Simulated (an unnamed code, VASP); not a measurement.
# SiC (Moissanite 3C) in two plane-wave programs, part 2 of 2

Aim: how closely do two programs agree when they are given the same cell, functional and k mesh?

VASP 6.6.1 and the unnamed code.

So far: The structure; VASP: G0W0 gap, PBE.

## 3. The unnamed code: G0W0 gap, PBE

Level of this step: the unnamed code beside VASP: G0W0 on Kohn-Sham DFT, plane waves, PBE, G0W0 (unnamed code).

The unnamed code runs on its default PAW (the set named soft_2) files.

The same cell, functional and mesh now go to the unnamed code, which takes its cutoff from its data sets.

Contents of input.yaml:

```yaml
crystal:
  lattice:
    - [0.0, 2.1569883941, 2.1569883941]
    - [2.1569883941, 0.0, 2.1569883941]
    - [2.1569883941, 2.1569883941, 0.0]
  atoms:
    - { symbol: Si, position: [0.0, 0.0, 0.0] }
    - { symbol: C, position: [0.75, 0.75, 0.75] }
hamiltonian:
  xc: pbe
  pseudopotentials: { kind: paw }
kpoints:
  mp_grid: { grid: [6, 6, 6] }
scf:
  occupations: { method: fixed }
gw:
  n_empty_bands: 84
  ecut_chi: 150.0
  qp_bands: [v2, c2]
  qp_kpoints: band_edges
  screening: { model: contour_deformation }
```

Command:

```sh
> dft run input.yaml --threads 4 --pin off --max-ram 9216MiB --backend cpu --events-out ev --progress --plain --runs-dir out
```

Numbers of over 12 decimals in the logs are rounded to 6 here.

The log of the run:

```text
Engine: dft, aarch64-unknown-linux-gnu
Pseudopotentials: kind: paw
Pseudopotential: Si, paw, valence charge 4, recommended cutoff 420 eV (normal), Si.paw
Pseudopotential: C, paw, valence charge 4, recommended cutoff 420 eV (normal), C.paw
Functional definition: PBE
  parameter kappa = 0.804
  parameter beta = 0.066725
  exchange = pbe_x(kappa = kappa, mu = beta*pi^2/3)
  correlation = pbe_c(beta = beta)
Crystal: 2 atoms, lattice volume = 20.071 Å³
Basis set: ecut = 420 eV, 387 PW (Γ)
Bands: 8, of which v1, the nominal top of the filled ones, is band 4 counted from 1 (3 counted from 0)
Symmetry: 24 space group operations
Space group: F-43m (ITA 216), of the structure as read, at distance tolerance 2.7e-5 Å
k-points: 16 of 216 (time reversal used)
Non-local potential: Si, projectors of the file, l = 0: 2, l = 1: 2, l = 2: 2
Non-local potential: C, projectors of the file, l = 0: 2, l = 1: 2, l = 2: 1
PAW form: soft (Blöchl's): semilocal exchange-correlation on the pseudo side does not see the compensation charge
PAW one-centre angular grid: Si, 110 points (default); XC on 64 Gauss nodes
PAW one-centre angular grid: C, 110 points (default); XC on 64 Gauss nodes
Initial density: superposition of atomic densities (neutral atoms: chi_scale 0, normalization atom), corrected by the library's trained network
Initial wavefunctions: pseudopotential atomic-orbital guess
Functional: x = pbe(κ = 0.804, μ = 0.219515), c = pbe(β = 0.066725)
SCF iter   1: F=—  HF=-887.119571 eV  |F-HF|=—  |Δ(HF+E_count)|=         —  Δρ=1.60e-3  dr2=3.87e-4  ethr=1.77e-3  ⟨swp⟩=4.6  Hψ=900  notcnv=0  defer=24
preconditioner: auto → none  [insulator: Δε(μ)=1.311 eV  Ē_g=14.322 eV  n_scr=0 (ndim 8)  ℏωp=23.4 eV  f_vac=0.000  ε∞_Penn≈3.7]
SCF iter   2: F=—  HF=-887.119699 eV  |F-HF|=—  |Δ(HF+E_count)|=   1.28e-4  Δρ=6.55e-4  dr2=4.06e-5  ethr=4.84e-6  ⟨swp⟩=2.1  Hψ=351  notcnv=0  defer=27
SCF iter   3: F=—  HF=-887.119722 eV  |F-HF|=—  |Δ(HF+E_count)|=   2.32e-5  Δρ=3.32e-4  dr2=4.51e-6  ethr=5.07e-7  ⟨swp⟩=2.8  Hψ=195  notcnv=0  defer=17
SCF iter   4: F=—  HF=-887.119746 eV  |F-HF|=—  |Δ(HF+E_count)|=   2.36e-5  Δρ=4.09e-5  dr2=2.68e-7  ethr=5.64e-8  ⟨swp⟩=2.0  Hψ=196  notcnv=0  defer=27
iter 5 did not close the SCF: its close was put off for the readings that it lacked (scf_convergence_deferred on its scf_iter line)
SCF iter   5: F=-887.119746 eV  HF=-887.119746 eV  |F-HF|=9.16e-10  |Δ(HF+E_count)|=   1.14e-7  Δρ=4.42e-6  dr2=2.55e-9  ethr=3.35e-9  ⟨swp⟩=2.5  Hψ=192  notcnv=0  defer=29
SCF iter   6: F=-887.119746 eV  HF=-887.119746 eV  |F-HF|=5.57e-12  |Δ(HF+E_count)|=   1.86e-9  Δρ=1.97e-7  dr2=3.47e-12  ethr=3.19e-11  ⟨swp⟩=3.5  Hψ=672  notcnv=0
SCF 1 converged in 6 iterations: F = -887.119746 eV  dr2 = 3.47e-12
  greatest PAW one-centre occupation: 0.648 electrons in one spin orbital (limit 2), on the C atom at site 1 (counted from 0), in its partial waves of l = 0
NSCF: frozen V_eff on 16 k-points
G₀W₀ screening: q 1/16
G₀W₀ screening: q 2/16 (q-point 6)
G₀W₀ screening: q 3/16 (q-point 7)
G₀W₀ screening: q 4/16 (q-point 8)
G₀W₀ screening: q 5/16 (q-point 11)
G₀W₀ screening: q 6/16 (q-point 14)
G₀W₀ screening: q 7/16 (q-point 15)
G₀W₀ screening: q 8/16 (q-point 9)
G₀W₀ screening: q 9/16 (q-point 12)
G₀W₀ screening: q 10/16 (q-point 16)
G₀W₀ screening: q 11/16 (q-point 2)
G₀W₀ screening: q 12/16 (q-point 3)
G₀W₀ screening: q 13/16 (q-point 5)
G₀W₀ screening: q 14/16 (q-point 10)
G₀W₀ screening: q 15/16 (q-point 4)
G₀W₀ screening: q 16/16 (q-point 13)
G₀W₀ self-energy: k 1/9
G₀W₀ self-energy: k 2/9
G₀W₀ self-energy: k 3/9
G₀W₀ self-energy: k 4/9
G₀W₀ self-energy: k 5/9
G₀W₀ self-energy: k 6/9
G₀W₀ self-energy: k 7/9
G₀W₀ self-energy: k 8/9
G₀W₀ self-energy: k 9/9
NSCF: frozen V_eff on 1 k-points
NSCF: frozen V_eff on 1 k-points
SCF converged after 6 iterations
Free energy (F): -887.119746 eV
Harris-Foulkes:  -887.119746 eV  (|F-HF|=5.57e-12)
Internal energy: -887.119746 eV  (E = F + TS)
E sigma→0 (E₀):  -887.119746 eV
Fermi energy:    9.875251 eV
--- Per-component energies (eV) ---
  E_band       = 31.212571
  E_kinetic    = 137.471385
  E_local      = -102.635545  (includes V_loc(G=0)·N_el)
  E_nonlocal   = 52.233113
  E_hartree    = 31.806694
  E_xc         = -106.058034
  E_vxc        = -110.091816  (∫ρ·V_xc dr)
  E_paw        = -612.247435  (= ΣΔE_a)
  E_vpaw       = -9.377966  (= ΣTr[D̂ρ^β])
  E_aug_tail   = 0.000014  (compensation charges beyond the density's cutoff)
  E_ewald      = -287.689938
  E_smearing   = -0.000000  (= −TS)
  E_closure    = 0.000000  (closes the sum)
  Σ components = -887.119746   (vs F -887.119746, Δ=0.00e0)
--- Band table (eV; the first three rows and the last of 16) ---
  k-point 0: bands = ["-5.7738", "9.8753", "9.8753", "9.8753", "16.4435", "17.3930", "17.3930", "17.3930"]
  k-point 1: bands = ["-5.2210", "7.4823", "9.5432", "9.5432", "16.4827", "17.9136", "17.9136", "18.5046"]
  k-point 2: bands = ["-3.6525", "3.6027", "9.0255", "9.0255", "15.8248", "17.6689", "17.6689", "20.0033"]
  k-point 15: bands = ["-0.4268", "2.5142", "5.2571", "5.3851", "13.8953", "17.1402", "20.9631", "22.3876"]
--- G₀W₀: contour deformation, 7 samples at zero and on the imaginary axis and 2 off it, 216 q-points, 84 empty bands' worth ---
  eigenvalues of the whole cell's RPA ε∞ on this k-mesh (on a slab, of 1 + 4πα/V) = 7.0794, 7.0794, 7.0794; static W/v taken at q = 0 is 0.141255
  gw.qp_kpoints: band_edges: 9 of 16 stored k-points solved, in 1 pass; an edge of the gap read off the rows below is read off those points alone
    valence top: of the k-points left out ik 7 came nearest to being solved in a further pass, in band 4 (counted from 1, as in the quasiparticle table): it holds the edge there only if its correction is more favourable than any solved in that band by at least 1.162 eV; those differ by 0.220 eV
    conduction bottom: of the k-points left out ik 10 came nearest to being solved in a further pass, in band 5 (counted from 1, as in the quasiparticle table): it holds the edge there only if its correction is more favourable than any solved in that band by at least 1.413 eV; those differ by 0.351 eV
    ik  band        ε_KS         Σx   Σc(E_QP)       V_xc       Z   E_QP_lin       E_QP  E_QP is
     0     3      9.8753   -18.5032     2.0518   -15.8292  0.7913     9.2505     9.2532  root
     0     4      9.8753   -18.5032     2.0518   -15.8292  0.7913     9.2505     9.2532  root
     0     5     16.4435    -9.5390    -5.3820   -15.4230  0.7819    16.9481    16.9455  root
     0     6     17.3930    -8.1384    -5.2396   -13.9846  0.7991    18.0029    17.9996  root
     1     3      9.5432   -18.5374     2.1300   -15.7608  0.7902     8.8936     8.8966  root
     1     4      9.5432   -18.5374     2.1300   -15.7608  0.7902     8.8936     8.8966  root
     1     5     16.4827    -8.7907    -5.1896   -14.5015  0.7950    17.0064    17.0040  root
     1     6     17.9136    -7.9372    -5.4255   -13.9860  0.7938    18.5405    18.5369  root
     2     3      9.0255   -18.6977     2.2920   -15.7192  0.7878     8.3353     8.3389  root
     2     4      9.0255   -18.6977     2.2920   -15.7192  0.7878     8.3353     8.3389  root
     2     5     15.8248    -8.9928    -5.0031   -14.5126  0.8015    16.3436    16.3414  root
     2     6     17.6689    -7.0872    -5.3454   -13.0001  0.7976    18.2391    18.2364  root
     3     3      8.8152   -18.7922     2.3655   -15.7245  0.7867     8.1090     8.1130  root
     3     4      8.8152   -18.7922     2.3655   -15.7245  0.7867     8.1090     8.1130  root
     3     5     15.5776    -9.1463    -4.9453   -14.6086  0.8030    16.0968    16.0947  root
     3     6     17.2219    -6.8387    -5.2155   -12.5896  0.8018    17.7597    17.7572  root
     4     3      8.7475   -18.4345     2.3334   -15.3908  0.7872     8.0331     8.0371  root
     4     4      8.7475   -18.4345     2.3334   -15.3908  0.7872     8.0331     8.0371  root
     4     5     15.5745    -7.8866    -4.9044   -13.2505  0.8059    16.0358    16.0340  root
     4     6     17.4761    -8.4197    -5.4625   -14.4843  0.7859    18.0806    18.0782  root
     6     3      7.0709   -18.7214     2.8168   -15.1061  0.7751     6.2653     6.2724  root
     6     4      8.0974   -18.6635     2.5419   -15.3678  0.7831     7.3387     7.3437  root
     6     5     14.7957    -7.1566    -4.7833   -12.3568  0.8093    15.2140    15.2126  root
     6     6     17.9318    -8.2510    -5.4212   -14.2615  0.7896    18.5244    18.5211  root
[...]
9     3      7.2180   -18.6527     2.8158   -15.0242  0.7769     6.3982     6.4053  root
     9     4      7.2180   -18.6527     2.8158   -15.0242  0.7769     6.3982     6.4053  root
     9     5     12.5320    -7.2089    -4.3151   -11.8110  0.8167    12.8196    12.8191  root
     9     6     15.1978    -7.2530    -4.6871   -12.3817  0.8181    15.6408    15.6395  root
    12     3      6.6274   -18.7696     3.0061   -14.9214  0.7714     5.7768     5.7852  root
    12     4      6.6274   -18.7696     3.0061   -14.9214  0.7714     5.7768     5.7852  root
    12     5     11.1998    -7.2419    -4.0000   -11.4576  0.8192    11.4157    11.4154  root
    12     6     14.3028    -7.4911    -4.5153   -12.4106  0.8219    14.7080    14.7070  root
```

The job ended after 6.5 s (4 threads of Arm Neoverse V2, shared host; peak memory 0.32 GiB).

The column dr2 measures how far the density is from self-consistency, as an energy; F and HF (Harris–Foulkes) agree once it is small.

## 4. Side by side

Known differences besides the potentials themselves: the two programs' PAW sets differ in cores and partial waves; the cutoff is 420 eV in the unnamed code and 440 eV in VASP; VASP leaves aspherical gradient terms in its spheres out (LASPH is not set), the unnamed code keeps them; the unnamed code integrates over frequency by contour deformation, VASP on a grid of NOMEGA points. Total energies have different zeros and are not compared.

Both answers:

```tsv
quantity	unnamed code	VASP	difference
G0W0 gap on the mesh (eV)	2.17	2.14	+0.02
PBE gap under it (eV)	1.32	1.32	+0.01
```

## 5. Outcome

```
difference in G0W0 gap on the mesh (G0W0 gap, PBE) : 0.022 eV
```

In words: The difference in G0W0 gap on the mesh is 0.022 eV (G0W0 gap, PBE), within the 0.15 eV picked in this series as the mark of a large difference. How closely two codes agree says nothing of how well the functional describes the real material.

[Lines on the potential files, build, host, timing and source positions are cut from VASP's logs without a mark.]

[Logs are printed without paths, hosts, clocks, repeated set-up lines and the standing remarks that a program may print on its own settings, such as how far it seeks lower states.]

[Hosts, paths, dates, database ids (printed as entryN), source tags and the programs' standing remarks are cut or masked in the printed files.]
